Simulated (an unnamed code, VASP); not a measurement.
# Cross-check of Pd2Au (Pd-Au-Pd stack, (100) layers) between VASP and the unnamed code, part 2 of 2

Wanted: the spread between two codes on one cell, functional and k mesh. Of the first pair: The structure shown is the start of the unnamed-code relaxation below; VASP solves that cell, so the two are compared at the walk's first step.

VASP 6.6.1 and the unnamed code.

So far. Step 4 (Comparison): The forces differ by 2.9 meV/Å r.m.s., which is 1.9 % of the r.m.s. force of 0.152 eV/Å (both taken over all components). Where the cell holds vacuum, a pressure given here is an average over it and none of the material. Step 5 (unnamed code: relaxation, PBE): This is the run of step 2 again, met here at its other cell.

## 6. VASP: single point, PBE, relaxed cell, pair 2

Level of this step: PBE; plane waves and PAW (Pd, Au) (VASP).

The same cell, functional, mesh and smearing now go to VASP, with its own data sets.

Input file INCAR:

```
SYSTEM = Pd2Au
PREC = Accurate
ENCUT = 400
EDIFF = 1E-06
NELM = 120
ISMEAR = 0
SIGMA = 0.1
LREAL = .FALSE.
ALGO = Normal
GGA = PE
NBANDS = 21
LASPH = .TRUE.
LORBIT = 11
LWAVE = .FALSE.
LCHARG = .FALSE.
ISIF = 2
LDIPOL = .TRUE.
IDIPOL = 3
DIPOL = 0.5 0.5 0.236
LVHAR = .TRUE.
GGA_COMPAT = .FALSE.
NELMDL = -8
KPAR = 2
```

Input file POSCAR:

```
Pd2Au
1.0
    2.7319826395      0.0000000000      0.0000000000
    0.0000000000      2.7319826395      0.0000000000
    0.0000000000      0.0000000000     31.9599997232
Pd Au
2 1
Direct
    0.0000000000      0.0000000000      0.1692426017
    0.0000000000      0.0000000000      0.3025972022
    0.5000000000      0.5000000000      0.2359199019
```

Input file KPOINTS:

```
Automatic mesh
0
Gamma
10 10 1
0 0 0
```

PAW data sets: Pd and Au (PBE family, release 64).

The run is started by

```sh
> mpirun -np 2 vasp_std
```

Numbers of over 12 decimals in the logs are rounded to 6 here.

The program printed:

```text
[... set-up lines as in an earlier step ...]
 entering main loop
       N       E                     dE             d eps       ncg     rms          rms(c)
DAV:   1     0.190410693572E+03    0.19041E+03   -0.10187E+04   898   0.913E+02
DAV:   2    -0.324762447008E+01   -0.19366E+03   -0.18384E+03  1260   0.210E+02
DAV:   3    -0.130965667146E+02   -0.98489E+01   -0.92937E+01  1028   0.521E+01
DAV:   4    -0.132664160321E+02   -0.16985E+00   -0.16545E+00  1102   0.726E+00
[...]
DAV:  24    -0.123072496998E+02   -0.45824E-05   -0.22406E-07   623   0.892E-04    0.989E-05
DAV:  25    -0.123072514113E+02   -0.17115E-05   -0.47297E-08   656   0.539E-04    0.876E-05
DAV:  26    -0.123072521284E+02   -0.71709E-06   -0.12897E-08   616   0.311E-04
   1 F= -.12307252E+02 E0= -.12300747E+02  d E =-.130110E-01
```

From OUTCAR (step 6):

```text
  Total       -0.1543381     -0.1543381     -0.1438262      0.0000000      0.0000000      0.0000000
  in kB       -1.0366234     -1.0366234     -0.9660196      0.0000000      0.0000000      0.0000000
  external PRESSURE =      -1.0130888 kB  Pullay stress =       0.0000000 kB

 POSITION                                       TOTAL-FORCE (eV/Angst)
 -----------------------------------------------------------------------------------
      0.00000      0.00000      5.40899         0.000000     -0.000000      0.005789
      0.00000      0.00000      9.67101        -0.000000      0.000000     -0.005789
      1.36599      1.36599      7.54000        -0.000000      0.000000      0.000000
 -----------------------------------------------------------------------------------
    total drift:                                0.000000      0.000000     -0.000001

  FREE ENERGIE OF THE ION-ELECTRON SYSTEM (eV)
  ---------------------------------------------------
  free  energy   TOTEN  =       -12.3072521284 eV

  energy  without entropy=      -12.2942410789  energy(sigma->0) =      -12.30074660

[... 1 part as in an earlier step ...]

[... 2 further parts left out ...]
[key lines of the parts left out:]
E-fermi :  -2.3056
```

The run ends at a pressure of -0.10 GPa, with forces up to 0.0058 eV/Å.

## 7. Side by side

What differs besides the data sets and the points named for the pairs above, as far as they apply: the data sets hold 55 valence electrons in the unnamed code (on its default PAW (the set named soft_2) files) and 31 in VASP. Total energies have different zeros and are not compared.

The largest component of a force difference here is 6 meV/Å. Where the cell holds vacuum, a pressure given here is an average over it and none of the material.

## 8. The unnamed code: zone-centre phonons, PBE

Second derivatives magnify differences that forces hide, and they need a tight electronic threshold.

The cell is taken from a series of runs on this material, whose earlier steps may have relaxed, scaled, displaced or heated it; both programs get it as it stands.

Input file input.yaml:

```yaml
crystal:
  lattice:
    - [2.7401781674, 0.0, 0.0]
    - [0.0, 2.7401781674, 0.0]
    - [0.0, 0.0, 31.9599997232]
  atoms:
    - { symbol: Pd, position: [0.0, 0.0, 0.1698549344] }
    - { symbol: Au, position: [0.5, 0.5, 0.2359199019] }
    - { symbol: Pd, position: [0.0, 0.0, 0.3019848694] }
  periodic: [true, true, false]
kpoints:
  mp_grid: { grid: [6, 6, 1] }
hamiltonian:
  xc: pbe
scf:
  occupations: { method: methfessel_paxton, width: 0.2 }
output:
  eigenvalues: true
phonons:
  method: dfpt
  qmesh: [2, 2, 1]
  temperatures: { t_max: 1000, t_step: 50 }
  qpath:
    path: [[0.0, 0.0, 0.0], [0.0, 0.5, 0.0], [0.5, 0.5, 0.0], [0.0, 0.0, 0.0]]
    npoints: 10
```

The run is started by

```sh
> dft run input.yaml --threads 4 --pin off --max-ram 16384MiB --backend cpu --events-out ev --progress --plain --runs-dir out
```

The program printed:

```text
[...]
largest difference from the sums on the solved wave vectors: F 1.19e-1 eV, S 1.75e-4 and C_V 5.63e-5 eV/K
  zero-point energy: 0.062077 eV/cell   skipped modes (ω ≤ 0): 11, of them read as no rigid motion or as one in doubt: 8 (9.091e-2 modes/cell left out, lowest -17.89 cm⁻¹)   left out of the sums: 1.08e-2 of the cell's modes: C_V's classical limit lies that fraction below 3 k_B per atom; for a crystal, a wire or a layer, F and S can be off by more, and a phonons.interpolated_qmesh denser along its periods is the remedy for the sampling
[key lines of the parts left out:]
SCF converged after 12 iterations
Free energy (F): -27093.637144 eV
Fermi energy:    -5.082504 eV
```

Wall time 98 s (4 threads of Arm Neoverse V1, shared host); peak memory 0.97 GiB.

## 9. VASP: zone-centre phonons, PBE

The same cell, functional, mesh and smearing now go to VASP, with its own data sets.

INCAR, as its differences from that of step 6:

```diff
@@ -2,7 +2,7 @@
 PREC = Accurate
-ENCUT = 400
-EDIFF = 1E-06
+ENCUT = 500
+EDIFF = 1E-08
 NELM = 120
-ISMEAR = 0
-SIGMA = 0.1
+ISMEAR = 1
+SIGMA = 0.2
 LREAL = .FALSE.
@@ -20,2 +20,3 @@
 LVHAR = .TRUE.
+IBRION = 8
 GGA_COMPAT = .FALSE.
```

Input file POSCAR:

```
Pd2Au
1.0
    2.7401781674      0.0000000000      0.0000000000
    0.0000000000      2.7401781674      0.0000000000
    0.0000000000      0.0000000000     31.9599997232
Pd Au
2 1
Direct
    0.0000000000      0.0000000000      0.1698549344
    0.0000000000      0.0000000000      0.3019848694
    0.5000000000      0.5000000000      0.2359199019
```

Input file KPOINTS:

```
Automatic mesh
0
Gamma
6 6 1
0 0 0
```

The run is started by

```sh
> mpirun -np 2 vasp_std
```

The program printed:

```text
[... set-up lines as in an earlier step ...]
 entering main loop
       N       E                     dE             d eps       ncg     rms          rms(c)
DAV:   1     0.205642027219E+03    0.20564E+03   -0.11348E+04   420   0.109E+03
DAV:   2    -0.314316927085E+01   -0.20879E+03   -0.19951E+03   599   0.226E+02
DAV:   3    -0.130685614624E+02   -0.99254E+01   -0.94182E+01   495   0.541E+01
DAV:   4    -0.132274905973E+02   -0.15893E+00   -0.15142E+00   521   0.711E+00
[...]
DAV:  28    -0.122743176751E+02   -0.21657E-07   -0.17827E-10   290   0.385E-05    0.539E-06
DAV:  29    -0.122743176852E+02   -0.10097E-07   -0.29912E-11   260   0.270E-05    0.231E-06
DAV:  30    -0.122743176858E+02   -0.53979E-09    0.50742E-11   270   0.963E-06
   1 F= -.12274318E+02 E0= -.12272729E+02  d E =-.476463E-02
 Linear response reoptimize wavefunctions to high precision
DAV:   1    -0.122743176872E+02   -0.13983E-08    0.57325E-11   240   0.694E-06
DAV:   2    -0.122743176871E+02    0.54570E-10    0.60186E-11   295   0.280E-06
 Linear response DOF=           4
 Linear response progress:
[...]
RMM:  12    -0.270065400798E+00   -0.34079E-07   -0.24573E-09  1079   0.629E-06    0.273E-06
RMM:  13    -0.270065446040E+00   -0.45242E-07   -0.16487E-09   996   0.439E-06    0.481E-07
RMM:  14    -0.270065447704E+00   -0.16634E-08   -0.38412E-09   596   0.151E-06    0.206E-07
 first order change of Fermi-energy  -0.36611E-04
 force on displaced ion       3 direction 1 :  -2.699   0.000   0.000
 Linear response progress:
  Degree of freedom:   4/  4
       N       E                     dE             d eps       ncg     rms          rms(c)
RMM:   1     0.899810023984E-01    0.89981E-01    0.70634E+00  1099   0.729E+00
RMM:   2    -0.501805463257E+00   -0.59179E+00   -0.17382E-02   660   0.213E+00    0.308E+00
RMM:   3    -0.871843898431E+01   -0.82166E+01   -0.30144E+00   886   0.882E+00    0.255E+01
RMM:   4    -0.458129329204E+00    0.82603E+01   -0.26082E+00   897   0.773E+00    0.178E+00
[...]
RMM:  25    -0.333989873517E+00   -0.20918E-07    0.11486E-09   395   0.152E-06    0.235E-06
RMM:  26    -0.333989920295E+00   -0.46778E-07    0.40573E-10   565   0.287E-06    0.570E-07
RMM:  27    -0.333989928754E+00   -0.84591E-08    0.49329E-10   361   0.134E-06    0.454E-07
 first order change of Fermi-energy   0.10230E+00
 force on displaced ion       3 direction 3 :  -0.000  -0.000 -15.616
 Linear response finished
```

Parts of OUTCAR (step 9):

```text
  Total        0.0461118      0.0461118     -0.1623344      0.0000000      0.0000000      0.0000000
  in kB        0.3078637      0.3078637     -1.0838188      0.0000000      0.0000000      0.0000000
  external PRESSURE =      -0.1560305 kB  Pullay stress =       0.0000000 kB

 POSITION                                       TOTAL-FORCE (eV/Angst)
 -----------------------------------------------------------------------------------
      0.00000      0.00000      5.42856         0.000000      0.000000      0.033128
      0.00000      0.00000      9.65144         0.000000     -0.000000     -0.033128
      1.37009      1.37009      7.54000         0.000000      0.000000      0.000000
 -----------------------------------------------------------------------------------
    total drift:                               -0.000000      0.000000     -0.000071

[... 2 further parts left out ...]
```

Energies printed during the response cycles are not total energies of the cell.

## 10. Differences

What differs besides the data sets and the points named for the pairs above, as far as they apply: VASP's run holds the zone centre alone; the data sets hold 55 valence electrons in the unnamed code (on its default PAW (the set named soft_2) files) and 31 in VASP; the cutoff is 420 eV in the unnamed code and 500 eV in VASP. Total energies have different zeros and are not compared.

The two programs side by side:

```csv
quantity,unnamed code,VASP,difference
frequency 1 of the sorted lists (cm⁻¹),0.0,-74.6,+74.6
```

That frequency is where the two lists differ most. Here are all the zone-centre modes by rising frequency (cm⁻¹; imaginary ones negative). Three are rigid translations and should lie at zero:

```csv
program,modes
unnamed code,"0.0, 0.0, 0.0, 52.6, 52.6, 85.1, 85.1, 109.4, 158.3"
VASP,"-74.6, -0.2, -0.2, 52.7, 52.7, 84.9, 84.9, 109.0, 156.8"
```

Not compared: the zone-centre modes one by one (VASP has an acoustic mode far from zero). Where the cell holds vacuum, a pressure given here is an average over it and none of the material.

## 11. Other set-ups

Further runs change the set-up of one program: the unnamed code's method, potentials or start, or VASP's data sets, cutoff or form of LDA. The table gives that difference for each run.

```csv
run,frequency 1 of the sorted lists (cm⁻¹)
as above,75
VASP with the data sets Pd_sv_GW and Au_sv_GW and a cutoff of 540 eV,155
```

## 12. Summary of results

| Quantity | Value |
| --- | --- |
| r.m.s. force difference (single point, PBE, start cell, pair 1) | 2.9 meV/Å |
| r.m.s. force difference (single point, PBE, relaxed cell, pair 2) | 2.9 meV/Å |
| difference in frequency 1 of the sorted lists (zone-centre phonons, PBE) | 75 cm⁻¹ |

**Reading.** The r.m.s. force difference is 2.9 meV/Å (single point, PBE, start cell, pair 1), within the 12 meV/Å picked in this series as the mark of a large difference. The data sets hold unlike numbers of valence electrons (55 in the unnamed code and 31 in VASP), so part of the differences may come from the potentials. Zone-centre phonons, PBE, VASP with the data sets Pd_sv_GW and Au_sv_GW and a cutoff of 540 eV: the difference in frequency 1 of the sorted lists goes from 75 to 155 cm⁻¹. 2 further pairs of this series are not shown here. How closely two codes agree says nothing of how well the functional describes the real material.

## Rerun: the dipole correction in a response run

The input of VASP's phonon run in step 9 combines linear response (IBRION = 8) with the dipole correction (LDIPOL). VASP doesn't warn of that, but in this version the combination can spoil the modes that move atoms along the normal. The modes show it: a free slab can be moved in any direction at no cost, so three of them must be zero, yet only two lie within 10 cm⁻¹ of zero.

The rerun leaves the dipole correction out. Changes to INCAR:

```diff
-LDIPOL = .TRUE.
-IDIPOL = 3
-DIPOL = 0.5 0.5 0.236
-LVHAR = .TRUE.
-KPAR = 2
+KPAR = 4
```

KPAR shares the k points among the ranks. The runs side by side:

| run | LDIPOL |
| --- | --- |
| first run | on |
| rerun | off |
| finite displacements | on |

The modes in cm⁻¹, with imaginary ones negative and each column sorted, so that a row need not be the same vibration throughout:

| no. | first run | rerun | finite displacements | unnamed code, unchanged |
| --- | --- | --- | --- | --- |
| 1 | -74.6 | -0.2 | -0.2 | 0.0 |
| 2 | -0.2 | -0.2 | -0.2 | 0.0 |
| 3 | -0.2 | 0.0 | 0.0 | 0.0 |
| 4 | 52.7 | 52.7 | 53.1 | 52.6 |
| 5 | 52.7 | 52.7 | 53.1 | 52.6 |
| 6 | 84.9 | 84.9 | 84.9 | 85.1 |
| 7 | 84.9 | 84.9 | 84.9 | 85.1 |
| 8 | 109.0 | 109.2 | 109.4 | 109.4 |
| 9 | 156.8 | 157.8 | 158.0 | 158.3 |

Finite displacements (IBRION = 6) are an independent check, and do work with the dipole correction. Row by row, the rerun and that check differ by at most 0.4 cm⁻¹. The first run was on 2 MPI ranks of Intel Xeon Platinum 8259CL at 2.50GHz (Skylake/Cascade Lake), shared host. The new runs used another build of VASP 6.6.1, on 4 MPI ranks of AMD EPYC (Zen 3) in a virtual machine, shared host.

The same test was made on these other runs of the study (modes are numbered from the lowest):

| run | quantity | first | rerun |
| --- | --- | --- | --- |
| PBE phonon run, Pd_sv_GW + Au_sv_GW | mode 1 (cm⁻¹) | -154.8 | -0.2 |
|  | mode 5 (cm⁻¹) | 141.8 | 54.8 |

The run with the data sets Pd_sv_GW and Au_sv_GW had the dipole correction on too, so the difference in frequency given for it above doesn't measure what the data sets change. Leaving the correction out isn't enough on that run's build of VASP, whose linear response has a second fault on this input. The rerun's build doesn't show it. Row by row, its rerun and the unnamed code differ by at most 2.2 cm⁻¹.

Row by row, the first run and the rerun differ most at no. 1 (-74.6 against -0.2 cm⁻¹). Row by row, the rerun and the unnamed code differ by at most 0.5 cm⁻¹. The new values replace the first ones. Whatever else rests on the first run is still printed as it gave it, and may be off too.

[Lines on the potential files, build, host, timing and source positions are cut from VASP's logs without a mark.]

[Logs are printed without paths, hosts, clocks, repeated set-up lines and the standing remarks that a program may print on its own settings, such as how far it seeks lower states.]

[Hosts, paths, dates, database ids (printed as entryN), source tags and the programs' standing remarks are cut or masked in the printed files.]

[VASP runs that did not converge can be left out without a line of their own.]
